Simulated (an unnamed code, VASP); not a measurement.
# C (Diamond) in two plane-wave programs, part 2 of 2

One calculation is typed for both programs; each brings its own data sets and cutoff. How far apart do they land?

VASP 6.6.1 and the unnamed code.

So far: The starting structure; VASP: G0W0 gap, PBE.

## (3) the unnamed code: G0W0 gap, PBE

Level of this step: the unnamed code beside VASP: G0W0 on Kohn-Sham DFT, plane waves, PBE, G0W0 (unnamed code).

The unnamed code runs on its default PAW (the set named soft_2) files.

The same cell, functional and mesh now go to the unnamed code, which takes its cutoff from its data sets.

Contents of input.yaml:

```yaml
crystal:
  lattice:
    - [0.0, 1.78337, 1.78337]
    - [1.78337, 0.0, 1.78337]
    - [1.78337, 1.78337, 0.0]
  atoms:
    - { symbol: C, position: [0.0, 0.0, 0.0] }
    - { symbol: C, position: [0.25, 0.25, 0.25] }
hamiltonian:
  xc: pbe
  pseudopotentials: { kind: paw }
kpoints:
  mp_grid: { grid: [8, 8, 8] }
scf:
  occupations: { method: fixed }
gw:
  n_empty_bands: 84
  ecut_chi: 220.0
  qp_bands: [v2, c2]
  qp_kpoints: band_edges
  screening: { model: contour_deformation }
```

Run with:

```console
$ dft run input.yaml --threads 4 --pin off --max-ram 9216MiB --backend cpu --events-out ev --progress --plain --runs-dir out
```

Numbers of over 12 decimals in the logs are rounded to 6 here.

What it wrote:

```text
Engine: dft, aarch64-unknown-linux-gnu
Pseudopotentials: kind: paw
Pseudopotential: C, paw, valence charge 4, recommended cutoff 420 eV (normal), C.paw
Functional definition: PBE
  parameter kappa = 0.804
  parameter beta = 0.066725
  exchange = pbe_x(kappa = kappa, mu = beta*pi^2/3)
  correlation = pbe_c(beta = beta)
Crystal: 2 atoms, lattice volume = 11.344 Å³
Basis set: ecut = 420 eV, 229 PW (Γ)
Bands: 8, of which v1, the nominal top of the filled ones, is band 4 counted from 1 (3 counted from 0)
Symmetry: 48 space group operations
Space group: Fd-3m (ITA 227), of the structure as read, at distance tolerance 2.2e-5 Å
k-points: 29 of 512
Non-local potential: C, projectors of the file, l = 0: 2, l = 1: 2, l = 2: 1
PAW form: soft (Blöchl's): semilocal exchange-correlation on the pseudo side does not see the compensation charge
PAW one-centre angular grid: C, 110 points (default); XC on 64 Gauss nodes
Initial density: superposition of atomic densities (neutral atoms: chi_scale 0, normalization atom), corrected by the library's trained network
Initial wavefunctions: pseudopotential atomic-orbital guess
Functional: x = pbe(κ = 0.804, μ = 0.219515), c = pbe(β = 0.066725)
SCF iter   1: F=—  HF=-501.614500 eV  |F-HF|=—  |Δ(HF+E_count)|=         —  Δρ=1.78e-3  dr2=9.94e-5  ethr=1.77e-3  ⟨swp⟩=3.9  Hψ=1376  notcnv=0  defer=47
preconditioner: auto → none  [insulator: Δε(μ)=4.149 eV  Ē_g=19.633 eV  n_scr=0 (ndim 8)  ℏωp=31.2 eV  f_vac=0.000  ε∞_Penn≈3.5]
SCF iter   2: F=—  HF=-501.614564 eV  |F-HF|=—  |Δ(HF+E_count)|=   6.41e-5  Δρ=8.80e-4  dr2=2.16e-5  ethr=1.24e-6  ⟨swp⟩=2.2  Hψ=587  notcnv=0  defer=54
SCF iter   3: F=—  HF=-501.614618 eV  |F-HF|=—  |Δ(HF+E_count)|=   5.36e-5  Δρ=9.36e-5  dr2=6.55e-7  ethr=2.70e-7  ⟨swp⟩=2.3  Hψ=378  notcnv=0  defer=58
iter 4 did not close the SCF: its close was put off for the readings that it lacked (scf_convergence_deferred on its scf_iter line)
SCF iter   4: F=-501.614618 eV  HF=-501.614618 eV  |F-HF|=4.13e-10  |Δ(HF+E_count)|=   1.28e-8  Δρ=2.40e-5  dr2=3.46e-8  ethr=8.18e-9  ⟨swp⟩=2.0  Hψ=345  notcnv=0  defer=58
iter 5 did not close the SCF: its close was put off for the readings that it lacked (scf_convergence_deferred on its scf_iter line)
SCF iter   5: F=-501.614618 eV  HF=-501.614618 eV  |F-HF|=1.03e-10  |Δ(HF+E_count)|=   4.52e-9  Δρ=5.61e-6  dr2=1.94e-9  ethr=4.33e-10  ⟨swp⟩=2.3  Hψ=341  notcnv=0  defer=58
SCF iter   6: F=-501.614618 eV  HF=-501.614618 eV  |F-HF|=4.15e-12  |Δ(HF+E_count)|=  1.87e-10  Δρ=6.61e-7  dr2=2.85e-11  ethr=2.42e-11  ⟨swp⟩=3.9  Hψ=1163  notcnv=0
SCF 1 converged in 6 iterations: F = -501.614618 eV  dr2 = 2.85e-11
  greatest PAW one-centre occupation: 0.644 electrons in one spin orbital (limit 2), on the C atom at site 1 (counted from 0), in its partial waves of l = 0
NSCF: frozen V_eff on 29 k-points
G₀W₀ screening: q 1/29
G₀W₀ screening: q 2/29 (q-point 23)
G₀W₀ screening: q 3/29 (q-point 26)
G₀W₀ screening: q 4/29 (q-point 7)
G₀W₀ screening: q 5/29 (q-point 8)
G₀W₀ screening: q 6/29 (q-point 9)
G₀W₀ screening: q 7/29 (q-point 10)
G₀W₀ screening: q 8/29 (q-point 11)
G₀W₀ screening: q 9/29 (q-point 14)
G₀W₀ screening: q 10/29 (q-point 15)
G₀W₀ screening: q 11/29 (q-point 16)
G₀W₀ screening: q 12/29 (q-point 19)
G₀W₀ screening: q 13/29 (q-point 22)
G₀W₀ screening: q 14/29 (q-point 24)
G₀W₀ screening: q 15/29 (q-point 25)
G₀W₀ screening: q 16/29 (q-point 27)
G₀W₀ screening: q 17/29 (q-point 12)
G₀W₀ screening: q 18/29 (q-point 17)
G₀W₀ screening: q 19/29 (q-point 20)
G₀W₀ screening: q 20/29 (q-point 28)
G₀W₀ screening: q 21/29 (q-point 2)
G₀W₀ screening: q 22/29 (q-point 3)
G₀W₀ screening: q 23/29 (q-point 4)
G₀W₀ screening: q 24/29 (q-point 6)
G₀W₀ screening: q 25/29 (q-point 13)
G₀W₀ screening: q 26/29 (q-point 18)
G₀W₀ screening: q 27/29 (q-point 29)
G₀W₀ screening: q 28/29 (q-point 5)
G₀W₀ screening: q 29/29 (q-point 21)
G₀W₀ self-energy: k 1/12
G₀W₀ self-energy: k 2/12
G₀W₀ self-energy: k 3/12
G₀W₀ self-energy: k 4/12
G₀W₀ self-energy: k 5/12
G₀W₀ self-energy: k 6/12
G₀W₀ self-energy: k 7/12
G₀W₀ self-energy: k 8/12
G₀W₀ self-energy: k 9/12
G₀W₀ self-energy: k 10/12
G₀W₀ self-energy: k 11/12
G₀W₀ self-energy: k 12/12
SCF converged after 6 iterations
Free energy (F): -501.614618 eV
Harris-Foulkes:  -501.614618 eV  (|F-HF|=4.15e-12)
Internal energy: -501.614618 eV  (E = F + TS)
E sigma→0 (E₀):  -501.614618 eV
Fermi energy:    13.316844 eV
--- Per-component energies (eV) ---
  E_band       = 34.709794
  E_kinetic    = 184.543386
  E_local      = -122.406240  (includes V_loc(G=0)·N_el)
  E_nonlocal   = 53.314153
  E_hartree    = 26.771090
  E_xc         = -97.431309
  E_vxc        = -120.956985  (∫ρ·V_xc dr)
  E_paw        = -198.444352  (= ΣΔE_a)
  E_vpaw       = -13.326674  (= ΣTr[D̂ρ^β])
  E_aug_tail   = 0.000018  (compensation charges beyond the density's cutoff)
  E_ewald      = -347.961363
  E_smearing   = -0.000000  (= −TS)
  E_closure    = 0.000000  (closes the sum)
  Σ components = -501.614618   (vs F -501.614618, Δ=0.00e0)
--- Band table (eV; the first three rows and the last of 29) ---
  k-point 0: bands = ["-8.1624", "13.3168", "13.3168", "13.3168", "18.9107", "18.9107", "18.9107", "26.5949"]
  k-point 1: bands = ["-7.7304", "10.9000", "12.6635", "12.6635", "19.7686", "19.7686", "20.1938", "26.9667"]
  k-point 2: bands = ["-6.4476", "6.7233", "11.5668", "11.5668", "21.1105", "21.1105", "21.4552", "27.9172"]
  k-point 28: bands = ["1.3398", "1.3398", "4.9894", "4.9894", "23.9398", "23.9398", "25.6204", "25.6204"]
--- G₀W₀: contour deformation, 6 samples at zero and on the imaginary axis and 2 off it, 512 q-points, 84 empty bands' worth ---
  eigenvalues of the whole cell's RPA ε∞ on this k-mesh (on a slab, of 1 + 4πα/V) = 5.6084, 5.6084, 5.6084; static W/v taken at q = 0 is 0.178305
  gw.qp_kpoints: band_edges: 12 of 29 stored k-points solved, in 1 pass; an edge of the gap read off the rows below is read off those points alone
    valence top: of the k-points left out ik 11 came nearest to being solved in a further pass, in band 4 (counted from 1, as in the quasiparticle table): it holds the edge there only if its correction is more favourable than any solved in that band by at least 0.760 eV; those differ by 0.431 eV
    conduction bottom: of the k-points left out ik 18 came nearest to being solved in a further pass, in band 5 (counted from 1, as in the quasiparticle table): it holds the edge there only if its correction is more favourable than any solved in that band by at least 0.791 eV; those differ by 0.560 eV
    ik  band        ε_KS         Σx   Σc(E_QP)       V_xc       Z   E_QP_lin       E_QP  E_QP is
     0     3     13.3168   -20.0914     1.5005   -17.7650  0.8275    12.4886    12.4909  root
     0     4     13.3168   -20.0914     1.5005   -17.7650  0.8275    12.4886    12.4909  root
     0     5     18.9107   -10.2635    -5.1835   -16.3827  0.8279    19.8500    19.8463  root
     0     6     18.9107   -10.2635    -5.1835   -16.3827  0.8279    19.8500    19.8463  root
     1     3     12.6635   -20.0839     1.6687   -17.5666  0.8258    11.8122    11.8149  root
     1     4     12.6635   -20.0839     1.6687   -17.5666  0.8258    11.8122    11.8149  root
     1     5     19.7686   -10.1902    -5.4343   -16.5947  0.8247    20.7431    20.7387  root
     1     6     19.7686   -10.1902    -5.4343   -16.5947  0.8247    20.7431    20.7387  root
     2     3     11.5668   -20.3639     2.0623   -17.3779  0.8222    10.6395    10.6431  root
     2     4     11.5668   -20.3639     2.0623   -17.3779  0.8222    10.6395    10.6431  root
     2     5     21.1105    -9.6907    -5.8903   -16.6142  0.8200    22.1495    22.1436  root
     2     6     21.1105    -9.6907    -5.8903   -16.6142  0.8200    22.1495    22.1436  root
     3     3     10.7827   -20.6654     2.3712   -17.3063  0.8193     9.7903     9.7949  root
     3     4     10.7827   -20.6654     2.3712   -17.3063  0.8193     9.7903     9.7949  root
     3     5     21.7088    -9.1386    -6.0375   -16.2030  0.8206    22.7417    22.7356  root
     3     6     21.7088    -9.1386    -6.0375   -16.2030  0.8206    22.7417    22.7356  root
     4     3     10.5095   -20.7820     2.4801   -17.2911  0.8182     9.4939     9.4988  root
     4     4     10.5095   -20.7820     2.4801   -17.2911  0.8182     9.4939     9.4988  root
     4     5     21.7842    -8.9270    -6.0278   -15.9633  0.8222    22.7984    22.7927  root
     4     6     21.7842    -8.9270    -6.0278   -15.9633  0.8222    22.7984    22.7927  root
     5     3     11.5903   -20.0373     1.9365   -17.2041  0.8231    10.6902    10.6936  root
     5     4     11.9885   -20.8161     2.0130   -17.8394  0.8222    11.0210    11.0249  root
     5     5     18.5014   -10.1886    -5.1004   -16.1241  0.8305    19.3393    19.3365  root
     5     6     21.1250   -10.1797    -5.7891   -16.9909  0.8190    22.1528    22.1471  root
[...]
27     3      5.9971   -20.9988     3.7549   -16.0061  0.7967     4.7466     4.7593  root
    27     4      5.9971   -20.9988     3.7549   -16.0061  0.7967     4.7466     4.7593  root
    27     5     20.1925    -8.8383    -5.5513   -15.0155  0.8328    20.8204    20.8184  root
    27     6     20.1925    -8.8383    -5.5513   -15.0155  0.8328    20.8204    20.8184  root
    28     3      4.9894   -20.7258     4.0195   -15.4498  0.7894     3.7171     3.7329  root
    28     4      4.9894   -20.7258     4.0195   -15.4498  0.7894     3.7171     3.7329  root
    28     5     23.9398    -7.7250    -6.3476   -14.8884  0.8179    24.7603    24.7556  root
    28     6     23.9398    -7.7250    -6.3476   -14.8884  0.8179    24.7603    24.7556  root
```

Elapsed: 30 s, on 4 threads of Arm Neoverse N1, shared host; peak memory 0.3 GiB; 93 s of CPU time.

## (4) Comparison

Known differences besides the potentials themselves: the two programs' PAW sets differ in cores and partial waves; the cutoff is 420 eV in the unnamed code and 440 eV in VASP; VASP leaves aspherical gradient terms in its spheres out (LASPH is not set), the unnamed code keeps them; the unnamed code integrates over frequency by contour deformation, VASP on a grid of NOMEGA points. Total energies have different zeros and are not compared.

The two programs side by side:

| quantity | unnamed code | VASP | difference |
| --- | --- | --- | --- |
| G0W0 gap on the mesh (eV) | 5.49 | 5.47 | +0.03 |
| PBE gap under it (eV) | 4.14 | 4.13 | +0.01 |

## (5) Results

```yaml
difference_in_g0w0_gap_on_the_mesh_g0w0_gap_pbe: 0.026 eV
```

What this shows: The difference in G0W0 gap on the mesh is 0.026 eV (G0W0 gap, PBE), within the 0.15 eV picked in this series as the mark of a large difference. How closely two codes agree says nothing of how well the functional describes the real material.

[Lines on the potential files, build, host, timing and source positions are cut from VASP's logs without a mark.]

[Logs are printed without paths, hosts, clocks, repeated set-up lines and the standing remarks that a program may print on its own settings, such as how far it seeks lower states.]

[Hosts, paths, dates, database ids (printed as entryN), source tags and the programs' standing remarks are cut or masked in the printed files.]
